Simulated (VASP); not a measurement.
# YTlO2 (R-3m) in VASP: G0W0 quasiparticle levels with LDA

Aim: the G0W0 quasiparticle levels of YTlO2 with LDA.

All numbers are computed with VASP 6.6.1; they aren't measurements. Logs are shortened: lines on timing, memory, paths and dates and some standing lists are left out, and cuts for length are marked.

### 1 The cell of the first run

Symmetry: R-3m, No. 166, trigonal system. The conventional cell has a = 3.478 Å, b = 3.478 Å, c = 19.330 Å, α = 90.00°, β = 90.00°, γ = 120.00°. Tl (site symmetry -3m) has 6 O at 2.91 Å and 6 Tl at 3.48 Å and 6 Y at 3.80 Å within 3.8 Å. Y (site symmetry -3m) has 6 O at 2.30 Å within 3.0 Å. Within 3.0 Å of O (site symmetry 3m) lie 3 Y at 2.30 Å and 3 Tl at 2.91 Å and 3 O at 3.00 Å.

### 2 G0W0 quasiparticle levels, LDA

POSCAR

```
YTlO2
1.0
    1.7392394656      1.0041503737      6.4432884442
   -1.7392394656      1.0041503737      6.4432884442
    0.0000000000     -2.0083007473      6.4432884442
Tl Y O
1 1 2
Direct
    1.0000000000      0.0000000000      0.0000000000
    0.5000000000      0.5000000000      0.5000000000
    0.2243030570      0.2243030570      0.2243030570
    0.7756969430      0.7756969430      0.7756969430
```

INCAR.step1

```
  ALGO = Normal
  EDIFF = 1E-8
  ENCUT = 500
  GGA = CA
  ISMEAR = 0
  LASPH = T
  LCHARG = F
  LREAL = F
  LWAVE = T
  NELM = 80
  PREC = Accurate
  SIGMA = 0.01
```

INCAR.step2

```
  ALGO = Exact
  EDIFF = 1E-8
  ENCUT = 500
  GGA = CA
  ISMEAR = 0
  ISTART = 1
  LASPH = T
  LCHARG = F
  LOPTICS = T
  LREAL = F
  LWAVE = T
  NBANDS = 272
  NELM = 1
  PREC = Accurate
  SIGMA = 0.01
```

INCAR.step3

```
  ALGO = EVGW0
  EDIFF = 1E-8
  ENCUT = 500
  ENCUTGW = 140.0
  GGA = CA
  ISMEAR = 0
  ISTART = 1
  LASPH = T
  LCHARG = F
  LREAL = F
  LWAVE = F
  NBANDS = 272
  NBANDSGW = 27
  NELMGW = 1
  NOMEGA = 48
  PREC = Accurate
  PRECFOCK = Fast
  SIGMA = 0.01
```

KPOINTS

```
k-points
0
Gamma
  4 4 4
```

Potentials or basis: VASP PAW LDA potentials, release 64 (Tl_d_GW, Y_sv_GW, O_GW).

On the command line:

```
cat potpaw_LDA.64/Tl_d_GW/POTCAR potpaw_LDA.64/Y_sv_GW/POTCAR potpaw_LDA.64/O_GW/POTCAR > POTCAR
cp INCAR.step1 INCAR
mpirun -np 1 vasp_std > vasp.out
cp INCAR.step2 INCAR
mpirun -np 1 vasp_std > vasp.out
cp INCAR.step3 INCAR
mpirun -np 1 vasp_std > vasp.out
```

OUTCAR:

```text
EDIFF = 1E-8
   ENCUT = 500
   ENCUTGW = 140.0
   GGA = CA
   ISMEAR = 0
   ISTART = 1
   LASPH = T
   LREAL = F
   NELMGW = 1
   PREC = Accurate
   PRECFOCK = Fast

 ion  position               nearest neighbor table
   1  0.000  0.000  0.000-
   2  0.500  0.500  0.500-   3 2.30   3 2.30   4 2.30   4 2.30   3 2.30   4 2.30
   3  0.224  0.224  0.224-   2 2.30   2 2.30   2 2.30
   4  0.776  0.776  0.776-   2 2.30   2 2.30   2 2.30

  LATTYP: Found a trigonal (rhomboedric) cell.
 ALAT       =     6.7490175483
 COS(alpha) =     0.8671787252

  Lattice vectors:

 A1 = (   1.7392394656,   1.0041503737,   6.4432884442)
 A2 = (  -1.7392394656,   1.0041503737,   6.4432884442)
 A3 = (   0.0000000000,  -2.0083007473,   6.4432884442)

Analysis of symmetry for initial positions (statically):
=====================================================================
 Subroutine PRICEL returns:
 Original cell was already a primitive cell.

 Routine SETGRP: Setting up the symmetry group for a
 trigonal (rhombohedral) supercell.

 Subroutine GETGRP returns: Found 12 space group operations
 (whereof 12 operations were pure point group operations)
 out of a pool of 12 trial point group operations.

The static configuration has the point symmetry D_3d.

Analysis of symmetry for dynamics (positions and initial velocities):
=====================================================================
 Subroutine PRICEL returns:
 Original cell was already a primitive cell.

 Routine SETGRP: Setting up the symmetry group for a
 trigonal (rhombohedral) supercell.

 Subroutine GETGRP returns: Found 12 space group operations
 (whereof 12 operations were pure point group operations)
 out of a pool of 12 trial point group operations.

The dynamic configuration has the point symmetry D_3d.

 Subroutine INISYM returns: Found 12 space group operations
 (whereof 12 operations are pure point group operations),
 and found     1 'primitive' translations

----------------------------------------------------------------------------------------

                                     Primitive cell

  volume of cell :      67.5176

  direct lattice vectors                    reciprocal lattice vectors
     1.739239466  1.004150374  6.443288444     0.287481977  0.165977797  0.051733418
    -1.739239466  1.004150374  6.443288444    -0.287481977  0.165977797  0.051733418
     0.000000000 -2.008300747  6.443288444     0.000000000 -0.331955594  0.051733418

  length of vectors
     6.749017548  6.749017548  6.749017548     0.335962591  0.335962591  0.335962591

  position of ions in fractional coordinates (direct lattice)
     0.000000000  0.000000000  0.000000000
     0.500000000  0.500000000  0.500000000
     0.224303057  0.224303057  0.224303057
     0.775696943  0.775696943  0.775696943

  ion indices of the primitive-cell ions
   primitive index   ion index
                 1           1
                 2           2
                 3           3
                 4           4

----------------------------------------------------------------------------------------

 KPOINTS: k-points

Automatic generation of k-mesh.
 Grid dimensions read from file:
 generate k-points for:    4    4    4

 Generating k-lattice:

  Cartesian coordinates                     Fractional coordinates (reciprocal lattice)
     0.071870494  0.041494449  0.012933354     0.250000000  0.000000000  0.000000000
    -0.071870494  0.041494449  0.012933354     0.000000000  0.250000000  0.000000000
     0.000000000 -0.082988898  0.012933354     0.000000000  0.000000000  0.250000000

  Length of vectors
     0.083990648  0.083990648  0.083990648

  Shift w.r.t. Gamma in fractional coordinates (k-lattice)
     0.000000000  0.000000000  0.000000000

 Subroutine IBZKPT returns following result:
 ===========================================

 Found     13 irreducible k-points:

 Following reciprocal coordinates:
            Coordinates               Weight
  0.000000  0.000000  0.000000      1.000000
  0.250000 -0.000000  0.000000      6.000000
  0.500000 -0.000000  0.000000      3.000000
  0.250000  0.250000  0.000000      6.000000
  0.500000  0.250000 -0.000000     12.000000
 -0.250000  0.250000  0.000000      6.000000
  0.500000  0.500000  0.000000      3.000000
  0.250000  0.250000  0.250000      2.000000
  0.500000  0.250000  0.250000      6.000000
 -0.250000  0.250000  0.250000      6.000000
  0.500000  0.500000  0.250000      6.000000
 -0.250000  0.500000  0.250000      6.000000
  0.500000  0.500000  0.500000      1.000000
   k-points           NKPTS =     13   k-points in BZ     NKDIM =     64   number of bands    NBANDS=    272
   number of dos      NEDOS =    301   number of ions     NIONS =      4
   total plane-waves  NPLWV = 125000
   dimension x,y,z NGX =    50 NGY =   50 NGZ =   50
   dimension x,y,z NGXF=   100 NGYF=  100 NGZF=  100
   ions per type =               1   1   2
   NGX,Y,Z   is equivalent  to a cutoff of  12.32, 12.32, 12.32 a.u.
   NGXF,Y,Z  is equivalent  to a cutoff of  24.63, 24.63, 24.63 a.u.
 SYSTEM =  unknown system
   PREC   = accura    normal or accurate (medium, high low for compatibility)
   ISTART =      1    job   : 0-new  1-cont  2-samecut
   ICHARG =      0    charge: 1-file 2-atom 10-const
   ISPIN  =      1    spin polarized calculation?
   LNONCOLLINEAR =      F non collinear calculations
   LSORBIT =      F    spin-orbit coupling
   LASPH  =      T    aspherical Exc in radial PAW
   ENCUT  =  500.0 eV  36.75 Ry    6.06 a.u.  12.31 12.31 12.31*2*pi/ulx,y,z
   NELM   =     60;   NELMIN=  2; NELMDL=  0     # of ELM steps
   EDIFF  = 0.1E-07   stopping-criterion for ELM
   LREAL  =      F    real-space projection
   EDIFFG = 0.1E-06   stopping-criterion for IOM
   NSW    =      0    number of steps for IOM
   IBRION =     -1    ionic relax: 0-MD 1-quasi-New 2-CG
   NFREE  =      0    steps in history (QN), initial steepest desc. (CG)
   ISIF   =      0    stress and relaxation
   ISYM   =      3    0-nonsym 1-usesym 2-fastsym
   POTIM  = 0.5000    time-step for ionic-motion
   TEBEG  =    0.0;   TEEND  =   0.0 temperature during run
   PSTRESS=    0.0 pullay stress
   NELECT =      38.0000    total number of electrons
   NUPDOWN=      -1.0000    fix difference up-down
   EMIN   =  10.00;   EMAX   =-10.00  energy-range for DOS
   EFERMI =   0.00;   METHOD = LEGACY
   ISMEAR =     0;   SIGMA  =   0.01  broadening in eV -4-tet -1-fermi 0-gaus
   EFERMI_NEDOS =   21; number of points for ismear=-14 and -15
   IALGO  =     38    algorithm
   IMIX   =      4    mixing-type and parameters
     AMIX     =   0.40;   BMIX     =  1.00
     AMIX_MAG =   1.60;   BMIX_MAG =  1.00
  volume/ion in A,a.u.               =      16.88       113.91
  Fermi-wavevector in a.u.,A,eV,Ry     =   1.351648  2.554245 24.857207  1.826953
  Thomas-Fermi vector in A             =   2.479053
   LORBIT       =      0    0 simple, 1 ext, 2 COOP (PROOUT), +10 PAW based schemes
   GGA     = CA    functional components
   LHFCALC =     T    Hartree Fock is set to
   PRECFOCK=fast      Normal, Fast or Accurate (Low or Medium for compatibility)
   ENCUT4O =  -1.0   cutoff for four orbital integrals eV
   NKREDX  =     1    reduce k-point grid by
   NKREDY  =     1    reduce k-point grid by
   NKREDZ  =     1    reduce k-point grid by
   AEXX    =    1.0000 exact exchange contribution
   HFSCREEN=    0.0000 screening length (either q_TF or 0.3 A-1)
   HFSCREENC=   0.0000 screening length for correlation (either q_TF or 0.3 A-1)
   ENCUTFOCK=  -1.0 apply spherical cutoff to Coloumb kernel
   IVDW    =     0    specifies the selected vdW correction
   LEPSILON=     F    determine dielectric tensor
   LRPA    =     F    only Hartree local field effects (RPA)
   LRPAFORCE           =     F    calculate RPA forces
   ENCUTGW             = 140.0    cutoff for response function in eV
   ENCUTGWSOFT         = 112.0    soft cutoff for Coulomb kernel in GW response function in eV
   ENCUTLF             =  -1.0    cutoff for local field effects
   NELMGW              =     1    number of iterations in solving QP/BSE equation
   NELMHF              =     1    number of iterations in the inner HF iteration
   NKREDLFX            =     1    NKREDLFY  =   1   NKREDLFZ  =   1
 non-spin polarized calculation
 Gauss-broadening in eV      SIGMA  =   0.01
  energy-cutoff  :      500.00
  volume of cell :       67.52
 maximum number of plane-waves:      1725
 NGX is ok and might be reduce to    50
  NGX = 28; NGY = 28; NGZ = 28
   NGX = 25   NGY = 25   NGZ = 25
 maximum number of plane-waves:       259

 QP shifts <psi_nk| G(iteration)W_0 |psi_nk>: iteration 1
 for sc-GW calculations column KS-energies equals QP-energies in previous step
 and V_xc(KS)=  KS-energies - (<T + V_ion + V_H > + <T+V_H+V_ion>^1  + <V_x>^1)

 k-point   1 :       0.0000    0.0000    0.0000
  band No.  KS-energies  QP-energies   sigma(KS)   V_xc(KS)     V^pw_x(r,r')   Z            occupation Imag(sigma)

      1    -121.4038    -134.4452     -27.5189     -11.1070     -34.6644       0.7946       2.0000       1.4769
      2     -36.3990     -38.3101     -21.8900     -19.1972     -31.8634       0.7097       2.0000       2.5102
      3     -17.1211     -19.2386     -20.4697     -17.7846     -25.7857       0.7886       2.0000       1.3101
      4     -16.2780     -18.3342     -20.8601     -18.2789     -25.4493       0.7966       2.0000       1.0156
      5     -16.2780     -18.3342     -20.8601     -18.2789     -25.4493       0.7966       2.0000       1.0156
      6     -12.6647     -14.8673     -21.7032     -18.7379     -30.2199       0.7428       2.0000       2.2532
[... 19 lines left out ...]
     26      12.7673      14.7332     -14.3763     -16.7954      -9.7693       0.8127       0.0000      -0.7224
     27      13.7088      15.3246      -9.3867     -11.2564      -4.9386       0.8642       0.0000      -0.8909

 k-point   2 :       0.2500   -0.0000    0.0000
  band No.  KS-energies  QP-energies   sigma(KS)   V_xc(KS)     V^pw_x(r,r')   Z            occupation Imag(sigma)

      1    -121.4038    -134.4380     -27.5191     -11.1074     -34.6644       0.7942       2.0000       1.4768
      2     -36.3553     -38.2628     -21.9128     -19.2294     -31.8761       0.7108       2.0000       2.4997
      3     -17.0374     -19.1474     -20.5409     -17.8670     -25.8946       0.7891       2.0000       1.3392
      4     -16.8630     -18.9789     -20.5527     -17.8808     -25.5564       0.7919       2.0000       1.1982
      5     -16.3707     -18.4407     -20.8084     -18.2086     -25.4329       0.7962       2.0000       1.0433
      6     -12.0685     -14.2356     -22.1355     -19.2276     -30.2348       0.7452       2.0000       2.0436
[... 19 lines left out ...]
     26      12.0872      13.6417      -9.9999     -11.8286      -5.6255       0.8501       0.0000      -0.7651
     27      13.1485      15.1332     -13.9983     -16.4281      -9.3063       0.8168       0.0000      -0.7906

 k-point   3 :       0.5000   -0.0000    0.0000
  band No.  KS-energies  QP-energies   sigma(KS)   V_xc(KS)     V^pw_x(r,r')   Z            occupation Imag(sigma)

      1    -121.4038    -134.4412     -27.5194     -11.1075     -34.6645       0.7944       2.0000       1.4767
      2     -36.3109     -38.2189     -21.9359     -19.2616     -31.8889       0.7135       2.0000       2.4890
      3     -17.5617     -19.7067     -20.3429     -17.6206     -26.0668       0.7879       2.0000       1.5298
      4     -16.6364     -18.7455     -20.6192     -17.9678     -25.2208       0.7955       2.0000       1.0364
      5     -16.4609     -18.5430     -20.7590     -18.1421     -25.4171       0.7956       2.0000       1.0695
      6     -12.4013     -14.5817     -22.1201     -19.1661     -30.6985       0.7381       2.0000       2.2093
[... 19 lines left out ...]
     26      11.9605      12.9465      -8.4110      -9.5657      -4.1325       0.8539       0.0000      -0.7092
     27      12.7297      14.6744     -13.6953     -16.0698      -8.8965       0.8189       0.0000      -0.7626

 k-point   4 :       0.2500    0.2500    0.0000
  band No.  KS-energies  QP-energies   sigma(KS)   V_xc(KS)     V^pw_x(r,r')   Z            occupation Imag(sigma)

      1    -121.4038    -134.4692     -27.5191     -11.1072     -34.6644       0.7961       2.0000       1.4768
      2     -36.3553     -38.2656     -21.9128     -19.2291     -31.8760       0.7118       2.0000       2.4996
      3     -17.0384     -19.1478     -20.5395     -17.8649     -25.8937       0.7887       2.0000       1.3397
      4     -16.8620     -18.9785     -20.5543     -17.8829     -25.5574       0.7923       2.0000       1.1978
      5     -16.3706     -18.4422     -20.8085     -18.2087     -25.4330       0.7968       2.0000       1.0433
      6     -12.0540     -14.2209     -22.1749     -19.2659     -30.2856       0.7449       2.0000       2.0400
[... 215 lines left out ...]
      5     -16.3706     -18.4413     -20.8085     -18.2087     -25.4329       0.7965       2.0000       1.0433
      6     -12.0570     -14.2248     -22.1765     -19.2654     -30.2899       0.7447       2.0000       2.0407
[... 19 lines left out ...]
     26      12.4741      14.2018     -12.7617     -14.8564      -8.1397       0.8248       0.0000      -0.7164
     27      13.3906      15.3816     -13.6813     -16.1077      -8.9364       0.8206       0.0000      -0.8187

 k-point  12 :      -0.2500    0.5000    0.2500
  band No.  KS-energies  QP-energies   sigma(KS)   V_xc(KS)     V^pw_x(r,r')   Z            occupation Imag(sigma)

      1    -121.4038    -134.4790     -27.5194     -11.1073     -34.6645       0.7967       2.0000       1.4768
      2     -36.3108     -38.2209     -21.9358     -19.2612     -31.8888       0.7141       2.0000       2.4891
      3     -17.3155     -19.4527     -20.4269     -17.7194     -25.9544       0.7894       2.0000       1.4431
      4     -16.8279     -18.9344     -20.6192     -17.9597     -25.7060       0.7920       2.0000       1.2356
      5     -16.6165     -18.7264     -20.6338     -17.9850     -25.2457       0.7966       2.0000       1.0476
      6     -11.9544     -14.1150     -22.2971     -19.3931     -30.4088       0.7440       2.0000       2.0245
[... 19 lines left out ...]
     26      12.6696      14.6079     -13.9735     -16.3483      -9.1891       0.8162       0.0000      -0.7408
     27      13.2712      15.2409     -13.8966     -16.3065      -9.1347       0.8173       0.0000      -0.8085

 k-point  13 :       0.5000    0.5000    0.5000
  band No.  KS-energies  QP-energies   sigma(KS)   V_xc(KS)     V^pw_x(r,r')   Z            occupation Imag(sigma)

      1    -121.4038    -134.4709     -27.5189     -11.1069     -34.6644       0.7962       2.0000       1.4769
      2     -36.3990     -38.3099     -21.8900     -19.1973     -31.8634       0.7096       2.0000       2.5103
      3     -17.1271     -19.2459     -20.4599     -17.7719     -25.7822       0.7882       2.0000       1.3153
      4     -16.2779     -18.3346     -20.8601     -18.2788     -25.4494       0.7967       2.0000       1.0157
      5     -16.2779     -18.3346     -20.8601     -18.2788     -25.4494       0.7967       2.0000       1.0157
      6     -12.6112     -14.8057     -21.8230     -18.8627     -30.3700       0.7413       2.0000       2.2401
[... 19 lines left out ...]
     26      12.3238      14.1389     -12.9971     -15.2013      -8.5408       0.8235       0.0000      -0.6945
     27      14.1281      15.7986     -10.9844     -12.9752      -6.2894       0.8390       0.0000      -0.8628
```

It took 53 min on 1 thread of Intel Xeon 6975P-C (Granite Rapids), shared host; peak memory 1.1 GiB.

Results:

```yaml
Quasiparticle_gap: 2.74 eV
Least_direct_quasiparticle_gap: 3.04 eV
Band_gap_of_the_starting_levels_on_the_mesh: 1.47 eV
Least_direct_gap_of_the_starting_levels_on_the_mesh: 1.64 eV
```

Caveat: the k points lie up to 0.53 Å⁻¹ apart; screening cutoff and mesh are small and nothing is extrapolated, so the quasiparticle values aren't converged; spin-orbit coupling is left out, which moves the levels of the heavy elements.

A closer look at the VASP input:

There is a warning in the output of the VASP run above:

```
Automatic setting of frequency mesh for GW failed. Frequency mesh
properly not suitable for determining QP energies. Consider
increasing number of kpoints.
```

The frequency grid, with NOMEGA = 48 and OMEGAMAX left to VASP, is too coarse for a Kohn–Sham gap of 1.47 eV. The warning speaks of k-points, but it appears when OMEGAMAX/NOMEGA is more than about half the Kohn–Sham gap, and a denser frequency grid ends it on the same k mesh.

So the calculation was run again with these lines in the INCAR, all else as before:

```
NOMEGA = 96
OMEGAMAX = 30
```

The warning no longer appears. A third run, with NOMEGA = 192, tests whether that is enough.

|  | first run | second run | third run |
| --- | --- | --- | --- |
| quasiparticle gap (eV) | 2.74 | 2.16 | 2.14 |
| least direct quasiparticle gap (eV) | 3.04 | 2.47 | 2.46 |

The coarse grid made the gap 0.58 eV wider than the second run's. Refining further moves it by only 0.02 eV, so about 2.14 eV is the value to keep from these settings. The k mesh, the bands and the response cutoff are unchanged, so this says nothing about their convergence.

All runs used VASP 6.6.1, the later ones in a build with local bug fixes that don't change this comparison. The second took 56 min on one core of an Intel Xeon 6975P-C, on a shared host.
